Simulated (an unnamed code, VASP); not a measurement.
# Cross-check of AlAs between VASP and the unnamed code, part 2 of 2

One calculation is typed for both programs; each brings its own data sets and cutoff. How far apart do they land?

VASP 6.6.1 and the unnamed code.

So far: The starting structure; VASP: G0W0 gap, PBE.

### Step 3. The unnamed code: G0W0 gap, PBE

Level of this step: the unnamed code beside VASP: G0W0 on Kohn-Sham DFT, plane waves, PBE, G0W0 (unnamed code).

The unnamed code runs on its default PAW (the set named soft_2) files.

The same cell, functional and mesh now go to the unnamed code, which takes its cutoff from its data sets.

input.yaml reads:

```yaml
crystal:
  lattice:
    - [0.0, 2.858425585, 2.858425585]
    - [2.858425585, 0.0, 2.858425585]
    - [2.858425585, 2.858425585, 0.0]
  atoms:
    - { symbol: As, position: [0.75, 0.75, 0.75] }
    - { symbol: Al, position: [0.0, 0.0, 0.0] }
hamiltonian:
  xc: pbe
  pseudopotentials: { kind: paw }
kpoints:
  mp_grid: { grid: [6, 6, 6] }
scf:
  occupations: { method: fixed }
gw:
  n_empty_bands: 188
  ecut_chi: 150.0
  qp_bands: [v2, c2]
  qp_kpoints: band_edges
  screening: { model: contour_deformation }
```

Command:

```sh
$ dft run input.yaml --threads 4 --pin off --max-ram 9216MiB --backend cpu --events-out ev --progress --plain --runs-dir out
```

Numbers of over 12 decimals in the logs are rounded to 6 here.

Log:

```text
Engine: dft, aarch64-unknown-linux-gnu
Pseudopotentials: kind: paw
Pseudopotential: As, paw, valence charge 15, recommended cutoff 420 eV (normal), As.paw
Pseudopotential: Al, paw, valence charge 3, recommended cutoff 420 eV (normal), Al.paw
Functional definition: PBE
  parameter kappa = 0.804
  parameter beta = 0.066725
  exchange = pbe_x(kappa = kappa, mu = beta*pi^2/3)
  correlation = pbe_c(beta = beta)
Crystal: 2 atoms, lattice volume = 46.710 Å³
Basis set: ecut = 420 eV, 941 PW (Γ)
Bands: 13, of which v1, the nominal top of the filled ones, is band 9 counted from 1 (8 counted from 0)
Symmetry: 24 space group operations
Space group: F-43m (ITA 216), of the structure as read, at distance tolerance 3.6e-5 Å
k-points: 16 of 216 (time reversal used)
Non-local potential: As, projectors of the file, l = 0: 2, l = 1: 2, l = 2: 3, l = 3: 1
Non-local potential: Al, projectors of the file, l = 0: 2, l = 1: 2, l = 2: 1
PAW form: soft (Blöchl's): semilocal exchange-correlation on the pseudo side does not see the compensation charge
PAW one-centre angular grid: As, 590 points (default); XC on 64 Gauss nodes
PAW one-centre angular grid: Al, 110 points (default); XC on 64 Gauss nodes
Initial density: superposition of atomic densities (neutral atoms: chi_scale 0, normalization atom), corrected by the library's trained network
Initial wavefunctions: pseudopotential atomic-orbital guess
Functional: x = pbe(κ = 0.804, μ = 0.219515), c = pbe(β = 0.066725)
SCF iter   1: F=—  HF=-5394.604525 eV  |F-HF|=—  |Δ(HF+E_count)|=         —  Δρ=1.52e-3  dr2=2.01e-3  ethr=1.77e-3  ⟨swp⟩=4.8  Hψ=1068  notcnv=0  defer=28
preconditioner: auto → none  [insulator: Δε(μ)=1.468 eV  Ē_g=9.749 eV  n_scr=14 (ndim 8)  ℏωp=15.4 eV  f_vac=0.008  ε∞_Penn≈3.5]
SCF iter   2: F=—  HF=-5394.603757 eV  |F-HF|=—  |Δ(HF+E_count)|=   7.67e-4  Δρ=4.68e-4  dr2=1.03e-4  ethr=1.12e-5  ⟨swp⟩=2.1  Hψ=408  notcnv=0  defer=27
SCF iter   3: F=—  HF=-5394.603796 eV  |F-HF|=—  |Δ(HF+E_count)|=   3.87e-5  Δρ=1.85e-4  dr2=1.16e-5  ethr=5.73e-7  ⟨swp⟩=2.1  Hψ=256  notcnv=0  defer=17
SCF iter   4: F=—  HF=-5394.603807 eV  |F-HF|=—  |Δ(HF+E_count)|=   1.08e-5  Δρ=2.26e-5  dr2=1.32e-7  ethr=6.45e-8  ⟨swp⟩=2.0  Hψ=269  notcnv=0
iter 5 did not close the SCF: its close was put off for the readings that it lacked (scf_convergence_deferred on its scf_iter line)
SCF iter   5: F=-5394.603807 eV  HF=-5394.603807 eV  |F-HF|=4.76e-8  |Δ(HF+E_count)|=   2.10e-7  Δρ=5.39e-6  dr2=1.61e-8  ethr=7.34e-10  ⟨swp⟩=2.0  Hψ=352  notcnv=0
SCF iter   6: F=-5394.603807 eV  HF=-5394.603807 eV  |F-HF|=7.95e-10  |Δ(HF+E_count)|=   1.89e-8  Δρ=1.23e-6  dr2=3.95e-10  ethr=8.96e-11  ⟨swp⟩=3.0  Hψ=983  notcnv=0
SCF 1 converged in 6 iterations: F = -5394.603807 eV  dr2 = 3.95e-10
  greatest PAW one-centre occupation: 0.999 electrons in one spin orbital (limit 2), on the As atom at site 0 (counted from 0), in its partial waves of l = 2
NSCF: frozen V_eff on 16 k-points
G₀W₀ screening: q 1/16
G₀W₀ screening: q 2/16 (q-point 6)
G₀W₀ screening: q 3/16 (q-point 7)
G₀W₀ screening: q 4/16 (q-point 8)
G₀W₀ screening: q 5/16 (q-point 11)
G₀W₀ screening: q 6/16 (q-point 14)
G₀W₀ screening: q 7/16 (q-point 15)
G₀W₀ screening: q 8/16 (q-point 9)
G₀W₀ screening: q 9/16 (q-point 12)
G₀W₀ screening: q 10/16 (q-point 16)
G₀W₀ screening: q 11/16 (q-point 2)
G₀W₀ screening: q 12/16 (q-point 3)
G₀W₀ screening: q 13/16 (q-point 5)
G₀W₀ screening: q 14/16 (q-point 10)
G₀W₀ screening: q 15/16 (q-point 4)
G₀W₀ screening: q 16/16 (q-point 13)
G₀W₀ self-energy: k 1/9
G₀W₀ self-energy: k 2/9
G₀W₀ self-energy: k 3/9
G₀W₀ self-energy: k 4/9
G₀W₀ self-energy: k 5/9
G₀W₀ self-energy: k 6/9
G₀W₀ self-energy: k 7/9
G₀W₀ self-energy: k 8/9
G₀W₀ self-energy: k 9/9
NSCF: frozen V_eff on 1 k-points
NSCF: frozen V_eff on 1 k-points
SCF converged after 6 iterations
Free energy (F): -5394.603807 eV
Harris-Foulkes:  -5394.603807 eV  (|F-HF|=7.95e-10)
Internal energy: -5394.603807 eV  (E = F + TS)
E sigma→0 (E₀):  -5394.603807 eV
Fermi energy:    6.053077 eV
--- Per-component energies (eV) ---
  E_band       = -271.355617
  E_kinetic    = 126.004785
  E_local      = -2136.554444  (includes V_loc(G=0)·N_el)
  E_nonlocal   = -660.029309
  E_hartree    = 1139.825081
  E_xc         = -118.725024
  E_vxc        = -107.950396  (∫ρ·V_xc dr)
  E_paw        = -2303.067567  (= ΣΔE_a)
  E_vpaw       = 227.523770  (= ΣTr[D̂ρ^β])
  E_aug_tail   = 0.000007  (compensation charges beyond the density's cutoff)
  E_ewald      = -1442.057335
  E_smearing   = -0.000000  (= −TS)
  E_closure    = 0.000000  (closes the sum)
  Σ components = -5394.603807   (vs F -5394.603807, Δ=0.00e0)
--- Band table (eV; the first three rows and the last of 16) ---
  k-point 0: bands = [... 5 lower, -5.6478, 6.0531, 6.0531, 6.0531, 7.8741, 10.3013, 10.3013, 10.3013]
  k-point 1: bands = [... 5 lower, -5.3903, 3.9764, 5.7987, 5.7987, 8.7255, 10.7263, 10.7263, 11.1212]
  k-point 2: bands = [... 5 lower, -4.7430, 1.6550, 5.4094, 5.4094, 8.3113, 10.8841, 10.8841, 13.4103]
  k-point 15: bands = [... 5 lower, -3.7561, 0.9554, 3.2232, 3.4633, 9.2284, 10.1163, 13.0555, 13.7508]
--- G₀W₀: contour deformation, 7 samples at zero and on the imaginary axis and 2 off it, 216 q-points, 188 empty bands' worth ---
  eigenvalues of the whole cell's RPA ε∞ on this k-mesh (on a slab, of 1 + 4πα/V) = 10.4918, 10.4918, 10.4918; static W/v taken at q = 0 is 0.095313
  bands read: the sum over 197 bands ends inside a degenerate multiplet in 3 slots, whose members it reads at an even weight; the widest, k=0: bands 197 to 198 (counted from 1) at 1/2 each
  gw.qp_kpoints: band_edges: 9 of 16 stored k-points solved, in 1 pass; an edge of the gap read off the rows below is read off those points alone
    valence top: of the k-points left out ik 7 came nearest to being solved in a further pass, in band 9 (counted from 1, as in the quasiparticle table): it holds the edge there only if its correction is more favourable than any solved in that band by at least 0.854 eV; those differ by 0.071 eV
    conduction bottom: of the k-points left out ik 10 came nearest to being solved in a further pass, in band 10 (counted from 1, as in the quasiparticle table): it holds the edge there only if its correction is more favourable than any solved in that band by at least 0.628 eV; those differ by 0.312 eV
    ik  band        ε_KS         Σx   Σc(E_QP)       V_xc       Z   E_QP_lin       E_QP  E_QP is
     0     8      6.0531   -15.6399     1.1088   -13.8396  0.7666     5.3554     5.3615  root
     0     9      6.0531   -15.6399     1.1088   -13.8396  0.7666     5.3554     5.3615  root
     0    10      7.8741    -9.6263    -3.8296   -13.7379  0.7805     8.1569     8.1560  root
     0    11     10.3013    -6.5703    -4.3338   -11.0808  0.7608    10.4786    10.4780  root
     1     8      5.7987   -15.5304     1.1845   -13.6491  0.7644     5.0954     5.1019  root
     1     9      5.7987   -15.5304     1.1845   -13.6491  0.7644     5.0954     5.1019  root
     1    10      8.7255    -8.5440    -3.9378   -12.7046  0.7751     8.9489     8.9483  root
     1    11     10.7263    -6.5595    -4.4775   -11.2114  0.7544    10.9013    10.9007  root
     2     8      5.4094   -15.5215     1.3484   -13.4598  0.7605     4.6888     4.6961  root
     2     9      5.4094   -15.5215     1.3484   -13.4598  0.7605     4.6888     4.6961  root
     2    10      8.3113    -7.9283    -3.8269   -11.9376  0.7786     8.4940     8.4936  root
     2    11     10.8841    -5.9782    -4.4995   -10.6219  0.7559    11.0286    11.0282  root
     3     8      5.2517   -15.5520     1.4211   -13.4096  0.7589     4.5227     4.5305  root
     3     9      5.2517   -15.5520     1.4211   -13.4096  0.7589     4.5227     4.5305  root
     3    10      8.0897    -7.9415    -3.7614   -11.8741  0.7799     8.2612     8.2609  root
     3    11     10.7185    -5.7205    -4.4256   -10.2731  0.7599    10.8459    10.8456  root
     4     8      5.2989   -15.2403     1.3460   -13.1830  0.7599     4.5802     4.5877  root
     4     9      5.2989   -15.2403     1.3460   -13.1830  0.7599     4.5802     4.5877  root
     4    10      9.3188    -6.3846    -4.0409   -10.5415  0.7720     9.4349     9.4347  root
     4    11      9.7994    -9.1302    -4.1519   -13.5000  0.7665    10.0180    10.0173  root
     6     8      4.0004   -14.9367     1.7825   -12.4376  0.7447     3.2732     3.2838  root
     6     9      4.8309   -15.3357     1.5654   -13.0368  0.7546     4.0886     4.0974  root
     6    10      8.9714    -6.9583    -3.9427   -11.0112  0.7758     9.0818     9.0816  root
     6    11     10.7621    -6.6389    -4.4294   -11.1876  0.7575    10.8818    10.8815  root
[...]
9     8      4.3217   -15.1978     1.7800   -12.6675  0.7479     3.5609     3.5715  root
     9     9      4.3217   -15.1978     1.7800   -12.6675  0.7479     3.5609     3.5715  root
     9    10      8.0710    -5.8700    -3.7203    -9.6091  0.7825     8.0897     8.0897  root
     9    11      9.0434    -6.2655    -3.9295   -10.2694  0.7790     9.1178     9.1177  root
    12     8      3.9510   -15.2314     1.9494   -12.5197  0.7426     3.1767     3.1888  root
    12     9      3.9510   -15.2314     1.9494   -12.5197  0.7426     3.1767     3.1888  root
    12    10      7.5440    -5.4271    -3.6284    -9.0252  0.7867     7.5136     7.5136  root
    12    11      8.3503    -6.4789    -3.7036   -10.2433  0.7830     8.4112     8.4111  root
```

Run time: 74 s. Hardware: 4 threads of Arm Neoverse V1, shared host; peak memory 0.71 GiB.

In the SCF lines HF is the Harris–Foulkes energy and dr2 the Hartree energy of the density residual, in eV; the loop may stop once dr2 is under the threshold and the program's other checks hold. Hψ counts applications of the Hamiltonian.

### Step 4. Comparison

Known differences besides the potentials themselves: the two programs' PAW sets differ in cores and partial waves; the data sets hold 18 valence electrons in the unnamed code (default PAW (the set named soft_2) files) and 8 in VASP; the cutoff is 420 eV in the unnamed code and 300 eV in VASP; VASP leaves aspherical gradient terms in its spheres out (LASPH is not set), the unnamed code keeps them; the unnamed code integrates over frequency by contour deformation, VASP on a grid of NOMEGA points. Total energies have different zeros and are not compared.

The two programs side by side:

| quantity | unnamed code | VASP | difference |
| --- | --- | --- | --- |
| G0W0 gap on the mesh (eV) | 2.16 | 2.09 | +0.06 |
| PBE gap under it (eV) | 1.49 | 1.48 | +0.01 |

### Step 5. Outcome

```json
{"difference in G0W0 gap on the mesh (G0W0 gap, PBE)": "0.064 eV"}
```

What this shows: The difference in G0W0 gap on the mesh is 0.064 eV (G0W0 gap, PBE), within the 0.15 eV picked in this series as the mark of a large difference. Such differences can come from data sets, numerical settings and the points named under the comparisons, not from the functional's error against experiment.

[Lines on the potential files, build, host, timing and source positions are cut from VASP's logs without a mark.]

[Logs are printed without paths, hosts, clocks, repeated set-up lines and the standing remarks that a program may print on its own settings, such as how far it seeks lower states.]

[Hosts, paths, dates, database ids (printed as entryN), source tags and the programs' standing remarks are cut or masked in the printed files.]
